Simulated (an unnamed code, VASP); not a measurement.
# CrBr2 in two plane-wave programs, part 2 of 2

One calculation is typed for both programs; each brings its own data sets and cutoff. How far apart do they land?  Other levels of theory on this material are compared in a session of their own.

VASP 6.6.1 and the unnamed code.

So far: The starting structure; VASP: single point, PBE.

## (3) the unnamed code: single point, PBE

Level of this step: the unnamed code beside VASP: Kohn-Sham DFT, plane waves, PBE (unnamed code).

The unnamed code runs on its default PAW (the set named soft_2) files.

The same cell, functional, mesh and smearing now go to the unnamed code, which takes its cutoff from its data sets.

The input, input.yaml:

```yaml
crystal:
  lattice:
    - [4.168369985, 0.0, 0.0]
    - [2.559701645, 3.289868663, 0.0]
    - [0.0, 0.0, 18.0160793074]
  atoms:
    - { symbol: Br, position: [0.526088112, 0.526088112, 0.583705207] }
    - { symbol: Br, position: [0.279810087, 0.279810087, 0.416294793] }
    - { symbol: Cr, position: [0.902949099, 0.902949099, 0.5], spin: 3.0 }
hamiltonian:
  xc: pbe
  pseudopotentials: { kind: paw }
magnetization:
  spin_polarized: true
kpoints:
  mp_grid: { grid: [8, 8, 1] }
scf:
  occupations: { method: gaussian, width: 0.05 }
  n_extra_bands: 7
efield:
  axis: 3
  dipole_correction: true
  ramp_width: 0.04
output:
  forces: true
  eigenvalues: true
  write_density: true
  write_potential: true
  elf: true
  volumetric_format: npy
```

On the command line:

```
$ dft run input.yaml --threads 2 --pin off --max-ram 4608MiB --backend cpu --events-out ev --progress --plain --runs-dir out
```

Numbers of over 12 decimals in the logs are rounded to 6 here.

Output:

```text
scf.n_extra_bands = 7 over 14 filled bands (N_el = 28.0): the run solves 21 bands
Engine: dft, x86_64-unknown-linux-gnu
Pseudopotentials: kind: paw
Pseudopotential: Br, paw, valence charge 7, recommended cutoff 420 eV (normal), Br.paw
Pseudopotential: Cr, paw, valence charge 14, recommended cutoff 420 eV (normal), Cr.paw
[... 24 lines left out ...]
SCF iter   2: F=—  HF=-8946.152571 eV  |F-HF|=—  |Δ(HF+E_count)|=   8.27e-2  Δρ=9.38e-3 (↑9.38e-3 ↓9.24e-3)  dr2=2.32e-1  dr2_m=1.20e-1  M=4.000 μB ∫|m|=4.189 μB  β_m=1.00  ethr=3.10e-3  p=0.000 e·Å  D=9.75e-6 V/Å  ΔV_dip=-0.00 eV  dr2_dipole=2.25e-9  V_vac-E_F(+/−)=5.11/5.11 eV  ⟨swp⟩=3.0  Hψ=2163  notcnv=0  defer=94  κ⁻¹=1.0e0(r=1)
density mixer auto → broyden: gapped, with many states about μ (density of states about μ 0.51 of a free-electron gas's, 20 screened modes)
SCF iter   3: F=—  HF=-8946.016883 eV  |F-HF|=—  |Δ(HF+E_count)|=   1.36e-1  Δρ=3.75e-3 (↑3.61e-3 ↓3.75e-3)  dr2=6.66e-2  dr2_m=2.68e-4  M=4.000 μB ∫|m|=4.207 μB  β_m=1.00  ethr=8.30e-4  p=-0.000 e·Å  D=-6.11e-8 V/Å  ΔV_dip=0.00 eV  dr2_dipole=2.23e-10  V_vac-E_F(+/−)=5.01/5.01 eV  ⟨swp⟩=2.0  Hψ=1305  notcnv=0  defer=96  κ⁻¹=3.8e-2(r=2)
SCF iter   4: F=—  HF=-8946.017567 eV  |F-HF|=—  |Δ(HF+E_count)|=   6.84e-4  Δρ=2.17e-3 (↑2.17e-3 ↓2.13e-3)  dr2=2.19e-2  dr2_m=2.39e-5  M=4.000 μB ∫|m|=4.203 μB  β_m=1.00  ethr=2.38e-4  p=0.000 e·Å  D=4.00e-6 V/Å  ΔV_dip=-0.00 eV  dr2_dipole=2.93e-10  V_vac-E_F(+/−)=4.87/4.87 eV  ⟨swp⟩=2.5  Hψ=1595  notcnv=0  defer=103  κ⁻¹=5.3e-3(r=3)
SCF iter   5: F=—  HF=-8946.023925 eV  |F-HF|=—  |Δ(HF+E_count)|=   6.36e-3  Δρ=5.03e-4 (↑5.03e-4 ↓4.94e-4)  dr2=1.22e-3  dr2_m=1.05e-5  M=4.000 μB ∫|m|=4.201 μB  β_m=1.00  ethr=7.81e-5  p=-0.000 e·Å  D=-1.48e-6 V/Å  ΔV_dip=0.00 eV  dr2_dipole=7.57e-11  V_vac-E_F(+/−)=4.75/4.75 eV  ⟨swp⟩=2.0  Hψ=1659  notcnv=0  defer=103  κ⁻¹=1.4e-4(r=4)
[... 3 lines left out ...]
SCF iter   9: F=—  HF=-8946.024862 eV  |F-HF|=—  |Δ(HF+E_count)|=   6.58e-7  Δρ=9.11e-6 (↑9.11e-6 ↓6.65e-6)  dr2=4.32e-7  dr2_m=2.62e-8  M=4.000 μB ∫|m|=4.201 μB  β_m=1.00  ethr=1.88e-8  p=-0.000 e·Å  D=-7.12e-8 V/Å  ΔV_dip=0.00 eV  dr2_dipole=3.13e-14  V_vac-E_F(+/−)=4.74/4.74 eV  ⟨swp⟩=2.1  Hψ=1327  notcnv=0  defer=103  κ⁻¹=1.4e-8(r=8)
SCF iter  10: F=—  HF=-8946.024862 eV  |F-HF|=—  |Δ(HF+E_count)|=   2.70e-7  Δρ=2.97e-6 (↑2.92e-6 ↓2.97e-6)  dr2=4.55e-8  dr2_m=1.51e-9  M=4.000 μB ∫|m|=4.201 μB  β_m=1.00  ethr=1.54e-9  p=0.000 e·Å  D=4.09e-9 V/Å  ΔV_dip=-0.00 eV  dr2_dipole=7.05e-17  V_vac-E_F(+/−)=4.74/4.74 eV  ⟨swp⟩=2.2  Hψ=1192  notcnv=0  defer=103  κ⁻¹=1.5e-7(r=8)
SCF iter  11: F=-8946.024862 eV  HF=-8946.024862 eV  |F-HF|=1.35e-8  |Δ(HF+E_count)|=   5.24e-8  Δρ=1.24e-6 (↑1.04e-6 ↓1.24e-6)  dr2=1.13e-8  dr2_m=2.94e-10  M=4.000 μB ∫|m|=4.201 μB  ethr=1.62e-10  p=0.000 e·Å  D=1.71e-8 V/Å  ΔV_dip=-0.00 eV  dr2_dipole=8.87e-15  V_vac-E_F(+/−)=4.74/4.74 eV  ⟨swp⟩=14.2  Hψ=6521  notcnv=0
SCF 1 converged in 11 iterations: F = -8946.024862 eV  dr2 = 1.13e-8
  greatest PAW one-centre occupation: 1.000 electrons in one spin orbital (limit 2), on the Cr atom at site 2 (counted from 0), in its partial waves of l = 0
WARN: The output density's exchange-correlation potential varies sharply where the density is thin. Do not read a vacuum level from v_tot or v_xc, or from such a field of the output density. On a cell that repeats whose density bears no net charge and no dipole along the vacuum's axis use v_es (v_loc + v_h of the components); under efield.dipole_correction with no amplitude use v_es + v_field, which holds any externa [...]
this state was not tested for a lower state beside it, because the mixer in use, unlike msr1, does not test its closes by its own steps (another_mixer; see scf.mixing.algorithm and scf.lower_state_search)
SCF converged after 11 iterations
Magnetization: 4.0000 μB (16.0000 up, 12.0000 down)
Absolute magnetization: 4.1971 μB (∫|ρ↑−ρ↓|, with the PAW one-centre terms)
Spin contamination: 0.0346 ħ² per cell (⟨S²⟩ above its minimum at these occupations)
Per-site moments (μB) at R_I (Å): [(-0.015201, 1.049847), (-0.015201, 1.049847), (3.506071, 1.049847)]
Free energy (F): -8946.024862 eV
Harris-Foulkes:  -8946.024862 eV  (|F-HF|=1.35e-8)
Internal energy: -8946.024862 eV  (E = F + TS)
E sigma→0 (E₀):  -8946.024862 eV
Fermi energy:    -1.250220 eV
Dipole field:    D = -0.000000 V/Å  (p = -0.000000 e·Å, saw-weighted, corrected)
Work function:   Φ+ = 4.7398 eV   Φ− = 4.7398 eV
Levels:          The Fermi level and band energies are counted from a zero that moves with the ramp; work functions are not
--- Per-component energies (eV) ---
  E_band       = -548.037013
  E_kinetic    = 606.656883
  E_local      = -11776.855931  (includes V_loc(G=0)·N_el)
  E_nonlocal   = 226.659830
  E_hartree    = 5523.218903
  E_xc         = -665.187925
  E_vxc        = -380.541160  (∫ρ·V_xc dr)
  E_paw        = -5693.948423  (= ΣΔE_a)
  E_vpaw       = -270.391749  (= ΣTr[D̂ρ^β])
  E_aug_tail   = 0.000355  (compensation charges beyond the density's cutoff)
  E_efield     = 0.000000  (sawtooth field / dipole correction)
  E_vefield    = 0.000000  (∫n·V_field dr)
  E_ewald      = 2833.431445
  E_smearing   = -0.000000  (= −TS)
  E_closure    = 0.000000  (closes the sum)
  Σ components = -8946.024862   (vs F -8946.024862, Δ=0.00e0)
--- Forces (eV/Å), atoms counted from 1 ---
  atom   1  Br    -0.03847430    -0.01881303    -0.08448023
  atom   2  Br     0.03847432     0.01881304     0.08448036
  atom   3  Cr     0.00000017     0.00000008    -0.00000024
  max |Σ_I F_I| component: 1.90e-7 eV/Å
--- Band table (eV; the first three rows and the last of 42) ---
  k-point 0 ↑: bands = [... 10 lower, -3.9783, -3.9713, -3.0861, -2.6356, -2.4987, -1.6586, -0.4775, 1.3556, ... 3 higher]
  k-point 1 ↑: bands = [... 10 lower, -4.2721, -4.1976, -2.8098, -2.5969, -2.3851, -1.7603, -0.7583, 1.8636, ... 3 higher]
  k-point 2 ↑: bands = [... 10 lower, -4.5731, -4.3575, -2.6368, -2.5947, -2.2661, -1.8473, -0.8965, 2.7417, ... 3 higher]
  k-point 20 ↓: bands = [... 10 lower, -4.5953, -4.3522, -0.0768, 1.0339, 1.2881, 1.3369, 1.6844, 3.5339, ... 3 higher]
```

It took 11 s on 2 threads of Intel Xeon Platinum 8375C at 2.90GHz (Ice Lake), shared host; peak memory 0.66 GiB; 22 s of CPU time.

## (4) Comparison

Known differences besides the potentials themselves: the data sets hold 28 valence electrons in the unnamed code (default PAW (the set named soft_2) files) and 20 in VASP; the cutoff is 420 eV in the unnamed code and 350 eV in VASP (PREC = Normal); VASP leaves aspherical gradient terms in its spheres out (LASPH is not set), the unnamed code keeps them; site moments are counted in spheres of each program's own size. Total energies have different zeros and are not compared.

The two programs side by side:

| quantity | unnamed code | VASP | difference |
| --- | --- | --- | --- |
| gap on the k mesh (eV) | 0.675 | 0.537 | +0.138 |
| total moment (μB) | 4.00 | 4.00 | 0.00 |
| moment on Cr3 (μB) | 3.51 | 3.76 | -0.25 |

Forces (eV/Å; atoms numbered as in POSCAR):

| atom | unnamed code x, y, z | VASP x, y, z |
| --- | --- | --- |
| Br1 | -0.038, -0.019, -0.084 | -0.047, -0.023, -0.092 |
| Br2 | 0.038, 0.019, 0.084 | 0.047, 0.023, 0.092 |
| Cr3 | 0.000, 0.000, 0.000 | 0.000, 0.000, 0.000 |

The forces differ by 5.4 meV/Å r.m.s., which is 11.0 % of the r.m.s. force of 0.05 eV/Å (both taken over all components). A gap on the mesh is an upper bound, since the band edges may lie between its points.

## (5) Other set-ups

Further runs change the set-up of one program: the unnamed code's method, potentials or start, or VASP's data sets, cutoff or form of LDA. The table gives the unnamed code less VASP for each quantity, since a change that brings one quantity closer may part another.

| run | r.m.s. force difference (meV/Å) | gap on the k mesh (eV) | total moment (μB) |
| --- | --- | --- | --- |
| as above | 5.4 | 0.14 | 0 |
| unnamed code's larger PAW set (cutoff 1070 eV) | 5.3 | 0.16 | 0 |
| norm-conserving potentials (cutoff 1279 eV) | 1.9 | 0.080 | 0 |

Wall times of the further runs, in the table's order: the unnamed code 58 s and the unnamed code 46 s, on 2 threads of Intel Xeon Platinum 8375C at 2.90GHz (Ice Lake), shared host.

## (6) the unnamed code: single point, r2SCAN

With cell and atoms fixed, the geometry can't cause a difference; cores, projectors, grids and the points listed under the comparison can.

Edit input.yaml of step 3 so:

```diff
@@ -10,3 +10,3 @@
 hamiltonian:
-  xc: pbe
+  xc: r2scan
   pseudopotentials: { kind: paw }
@@ -26,5 +26 @@
   eigenvalues: true
-  write_density: true
-  write_potential: true
-  elf: true
-  volumetric_format: npy
```

Output:

```text
[...]
Crystal: 3 atoms, lattice volume = 247.062 Å³
Basis set: ecut = 500 eV, 6263 PW (Γ), exchange–correlation on 128×128×540 points (64 copies of the dense FFT grid, shifted against one another)
Bands: 21, of which v1, the nominal top of the filled ones, is band 14 counted from 1 (13 counted from 0)
[...]
k-point 1 ↑: bands = [... 10 lower, -4.6583, -4.6157, -3.5338, -3.1901, -2.9527, -2.2454, -0.7255, 2.1820, ... 3 higher]
  k-point 2 ↑: bands = [... 10 lower, -4.9931, -4.7553, -3.3873, -3.1929, -2.8531, -2.3222, -0.8481, 3.0420, ... 3 higher]
  k-point 20 ↓: bands = [... 10 lower, -4.9869, -4.7535, 0.4577, 1.4713, 1.9231, 2.0126, 2.3661, 3.9376, ... 3 higher]
[key lines of the parts left out:]
SCF converged after 12 iterations
Magnetization: 4.0000 μB (16.0000 up, 12.0000 down)
Free energy (F): -8971.413842 eV
Fermi energy:    -1.474706 eV
Dipole field:    D = 0.000000 V/Å  (p = 0.000000 e·Å, saw-weighted, corrected)
Work function:   Φ+ = 4.9740 eV   Φ− = 4.9740 eV
```

The job ended after 29 s (2 threads; peak memory 1.2 GiB).

## (7) VASP: single point, r2SCAN

The same cell, functional, mesh and smearing now go to VASP, with its own data sets and cutoff.

The input, INCAR:

```
SYSTEM = CrBr2
PREC = Normal
ENCUT = 350
EDIFF = 1E-06
NELM = 120
ISMEAR = 0
SIGMA = 0.05
LREAL = .FALSE.
ALGO = Normal
METAGGA = R2SCAN
LASPH = .TRUE.
NBANDS = 17
ISPIN = 2
MAGMOM = 0 0 3
LMAXMIX = 4
LORBIT = 11
LWAVE = .FALSE.
LCHARG = .FALSE.
KPAR = 4
IDIPOL = 3
LDIPOL = .TRUE.
DIPOL = 0.5 0.5 0.5
LVHAR = .TRUE.
LVACPOTAV = .TRUE.
```

The input, POSCAR:

```
CrBr2
1.0
    4.1683699850      0.0000000000      0.0000000000
    2.5597016450      3.2898686630      0.0000000000
    0.0000000000      0.0000000000     18.0160793074
Br Cr
2 1
Direct
    0.5260881120      0.5260881120      0.5837052070
    0.2798100870      0.2798100870      0.4162947930
    0.9029490990      0.9029490990      0.5000000000
```

The input, KPOINTS:

```
Automatic mesh
0
Gamma
8 8 1
0 0 0
```

Potentials, in the order of the species: Br and Cr (PBE family, release 64).

On the command line:

```
$ mpirun -np 4 vasp_std
```

Output:

```text
[banner, memory and clock lines left out]
running    4 mpi-ranks, on    1 nodes
[...]
|                                                                             |
|               ----> ADVICE to this user running VASP <----                  |
|                                                                             |
|     You enforced a specific xc type in the INCAR file but a different       |
|     [... a line on the potential file left out ...]
|     I HOPE YOU KNOW WHAT YOU ARE DOING!                                     |
|                                                                             |

 LDA part: xc-table for (None), standard interpolation
 POSCAR, INCAR and KPOINTS ok, starting setup
[...]
entering main loop
       N       E                     dE             d eps       ncg     rms          rms(c)
DAV:   1     0.114321983057E+03    0.11432E+03   -0.51782E+03  1428   0.623E+02
DAV:   2    -0.246955546179E+02   -0.13902E+03   -0.13205E+03  1803   0.175E+02
DAV:   3    -0.467351261464E+02   -0.22040E+02   -0.21622E+02  2058   0.787E+01
DAV:   4    -0.474948095327E+02   -0.75968E+00   -0.75818E+00  1721   0.190E+01
[...]
DAV:  30    -0.445059718824E+02   -0.29049E-05   -0.80823E-07  1235   0.101E-02    0.153E-02
DAV:  31    -0.445059730415E+02   -0.11590E-05   -0.41310E-07  1152   0.722E-03    0.153E-02
DAV:  32    -0.445059726489E+02    0.39251E-06   -0.45109E-07  1125   0.706E-03
 [... a notice as in an earlier step ...]

   1 F= -.44505973E+02 E0= -.44505973E+02  d E =-.406621E-14  mag=     3.9972
 [... a notice as in an earlier step ...]
```

OUTCAR, selected parts (step 7):

```text
  Total       -0.4605007     -0.4428720     -0.2504778     -0.0113287      0.0007615      0.0015618
  in kB       -2.9863159     -2.8719949     -1.6243315     -0.0734658      0.0049386      0.0101283
  external PRESSURE =      -2.4942141 kB  Pullay stress =       0.0000000 kB

 POSITION                                       TOTAL-FORCE (eV/Angst)
 -----------------------------------------------------------------------------------
      3.53956      1.73076     10.51608         0.001900      0.000929     -0.091536
      1.88258      0.92054      7.50000        -0.001900     -0.000929      0.091536
      6.07511      2.97058      9.00804         0.000000      0.000000     -0.000000
 -----------------------------------------------------------------------------------
    total drift:                                0.000807      0.000394     -0.000423

  FREE ENERGIE OF THE ION-ELECTRON SYSTEM (eV)
  ---------------------------------------------------
  free  energy   TOTEN  =       -44.5059726489 eV

  energy  without entropy=      -44.5059726489  energy(sigma->0) =      -44.50597265

 magnetization (x)
# of ion       s       p       d       tot
------------------------------------------
    1        0.002  -0.038   0.008  -0.029
    2        0.002  -0.038   0.008  -0.029
    3        0.064   0.035   3.716   3.815
--------------------------------------------------
tot          0.067  -0.042   3.732   3.758

[... 2 parts as in an earlier step ...]

[... 1 further part left out ...]
[key lines of the parts left out:]
E-fermi :  -2.9398
```

## (8) Comparison

What differs besides the data sets and the points named for the pairs above, as far as they apply: VASP keeps PBE cores, the unnamed code makes them for the functional; the cutoff is 500 eV in the unnamed code and 350 eV in VASP (PREC = Normal). Total energies have different zeros and are not compared.

Both answers:

| quantity | unnamed code | VASP | difference |
| --- | --- | --- | --- |
| gap on the k mesh (eV) | 1.235 | 1.151 | +0.085 |
| total moment (μB) | 4.00 | 4.00 | 0.00 |
| moment on Cr3 (μB) | 3.57 | 3.81 | -0.25 |

Forces (eV/Å; atoms numbered as in POSCAR):

| atom | unnamed code x, y, z | VASP x, y, z |
| --- | --- | --- |
| Br1 | -0.005, -0.002, -0.099 | 0.002, 0.001, -0.092 |
| Br2 | 0.005, 0.002, 0.099 | -0.002, -0.001, 0.092 |
| Cr3 | 0.000, 0.000, 0.000 | 0.000, 0.000, 0.000 |

The forces differ by 5.0 meV/Å r.m.s., which is 11.6 % of the r.m.s. force of 0.04 eV/Å (both taken over all components). A gap on the mesh is an upper bound, since the band edges may lie between its points.

## (9) What the set-up changes

Further runs change the set-up of one program: the unnamed code's method, potentials or start, or VASP's data sets, cutoff or form of LDA. The table gives the unnamed code less VASP for each quantity, since a change that brings one quantity closer may part another.

| run | r.m.s. force difference (meV/Å) | gap on the k mesh (eV) | total moment (μB) |
| --- | --- | --- | --- |
| as above | 5 | 0.085 | 0.0028 |
| cores kept as stored | 6.6 | 0.084 | 0.0028 |
| unnamed code's larger PAW set (cutoff 1070 eV) | 4.3 | 0.11 | 0.0028 |
| norm-conserving potentials (cutoff 1279 eV) | 6.6 | 0.11 | 0.0028 |

Wall times of the further runs, in the table's order: the unnamed code 28 s, the unnamed code 1.8 min and the unnamed code 2.2 min, on 2 threads of Intel Xeon Platinum 8375C at 2.90GHz (Ice Lake), shared host.

## (10) Summary of results

| Item | Value |
| --- | --- |
| difference in gap on the k mesh (single point, PBE) | 0.14 eV |
| difference in gap on the k mesh (single point, r2SCAN) | 0.085 eV |

What this shows: The difference in gap on the k mesh is 0.14 eV (single point, PBE), beyond the 0.08 eV picked in this series as the mark of a large difference. Single point, PBE, norm-conserving potentials (cutoff 1279 eV): r.m.s. force difference goes from 5.4 to 1.9 meV/Å; the difference in gap on the k mesh goes from 0.14 to 0.080 eV. Single point, r2SCAN, cores kept as stored: r.m.s. force difference goes from 5 to 6.6 meV/Å. Single point, r2SCAN, the unnamed code's larger PAW set (cutoff 1070 eV): the difference in gap on the k mesh goes from 0.085 to 0.11 eV. Single point, r2SCAN, norm-conserving potentials (cutoff 1279 eV): r.m.s. force difference goes from 5 to 6.6 meV/Å; the difference in gap on the k mesh goes from 0.085 to 0.11 eV. 12 further runs of this series are not shown here. How closely two codes agree says nothing of how well the functional describes the real material.

## Rerun: LASPH was left off

The main run discussed here is shown in an earlier part, not in this one.

The input of VASP's single point of CrBr2 at PBE doesn't set LASPH, which is off by default. Inside the PAW spheres, exchange and correlation then miss part of what the density's non-spherical shape contributes. That usually matters most for d and f shells, such as those of Cr, and VASP doesn't warn of it.

The log of the same run has this warning:

```text
|     Did not find any points to average over, which means that no vacuum     |
|     field-free region was found. Please increase the size of  your cell     |
|     in the dimension of the dipole correction to obtain accurate            |
|     workfunction values.                                                    |
```

Levels are measured from the potential in the vacuum, so it has to be flat there. Widening the vacuum shows whether it was wide enough.

The rerun turns LASPH on and has 16 Å more vacuum, with the slab unchanged. Its thresholds are tighter too, and the first input is also run with tightened thresholds, to tell their effect from the setting's. Gentler mixing helps it to converge. Changes to INCAR:

```diff
-EDIFF = 1E-06
+EDIFF = 1E-08
-NELM = 120
+NELM = 500
+AMIN = 0.01
+AMIX = 0.1
+BMIX = 1
+AMIX_MAG = 0.4
+BMIX_MAG = 1
+LASPH = .TRUE.
```

The runs of the test:

| run | LASPH | cell height (Å) | gap (eV) | moment of the cell (μB) | largest atomic moment (μB) |
| --- | --- | --- | --- | --- | --- |
| first run | off | 18.0 | 0.537 | 4.000 | 3.758 |
| tighter thresholds and a steadier solver | off | 18.0 | 0.537 | 4.000 | 3.758 |
| test | on | 26.0 | 0.621 | 4.000 | 3.752 |
| rerun | on | 34.0 | 0.621 | 4.000 | 3.752 |

The last step of the series changes these results by at most 0.001 eV and 0.001 μB, which is about how well the rerun is converged in these settings. The rerun's log still has the warning on the vacuum. The first run was on 4 MPI ranks of Intel Xeon 6975P-C (Granite Rapids), shared host. The new runs used another build of VASP 6.6.1, on 4 MPI ranks of AMD EPYC (Zen 4) in a virtual machine, shared host.

Other runs of this study shared this setting, and were rerun too:

| run | quantity | first | rerun |
| --- | --- | --- | --- |
| PBEsol single point, with tighter thresholds too in the rerun | moment of the cell (μB) | 4.000 | 4.000 |
| RPBE single point, with tighter thresholds too in the rerun | moment of the cell (μB) | 4.000 | 4.000 |

The gap goes from 0.537 to 0.621 eV (+15.6 %). The new values replace the first ones. The other numbers above are still those of the first settings.

Beside the unnamed code, whose run is unchanged (differences are the unnamed code less VASP):

| quantity | unnamed code | VASP, first | VASP, rerun | difference, first | difference, rerun |
| --- | --- | --- | --- | --- | --- |
| gap (eV), PBE single point and the unnamed code on PAW | 0.675 | 0.537 | 0.621 | +0.138 | +0.054 |
| moment of the cell (μB), PBEsol single point and the unnamed code on PAW | 4.000 | 4.000 | 4.000 | 0.000 | 0.000 |
| moment of the cell (μB), PBEsol single point and the unnamed code on PAW accurate | 4.000 | 4.000 | 4.000 | 0.000 | 0.000 |
| moment of the cell (μB), PBEsol single point and the unnamed code on NC | 4.000 | 4.000 | 4.000 | 0.000 | 0.000 |
| moment of the cell (μB), PBE single point and the unnamed code on PAW | 4.000 | 4.000 | 4.000 | 0.000 | 0.000 |
| moment of the cell (μB), PBE single point and the unnamed code on PAW accurate | 4.000 | 4.000 | 4.000 | 0.000 | 0.000 |
| moment of the cell (μB), PBE single point and the unnamed code on NC | 4.000 | 4.000 | 4.000 | 0.000 | 0.000 |
| moment of the cell (μB), RPBE single point and the unnamed code on PAW | 4.000 | 4.000 | 4.000 | 0.000 | 0.000 |

The rerun lies closer to the unnamed code in 1 of these 8 rows, so VASP's set-up was at least part of the first difference there.

[Lines on the potential files, build, host, timing and source positions are cut from VASP's logs without a mark.]

[Logs are printed without paths, hosts, clocks, repeated set-up lines and the standing remarks that a program may print on its own settings, such as how far it seeks lower states.]

[Hosts, paths, dates, database ids (printed as entryN), source tags and the programs' standing remarks are cut or masked in the printed files.]
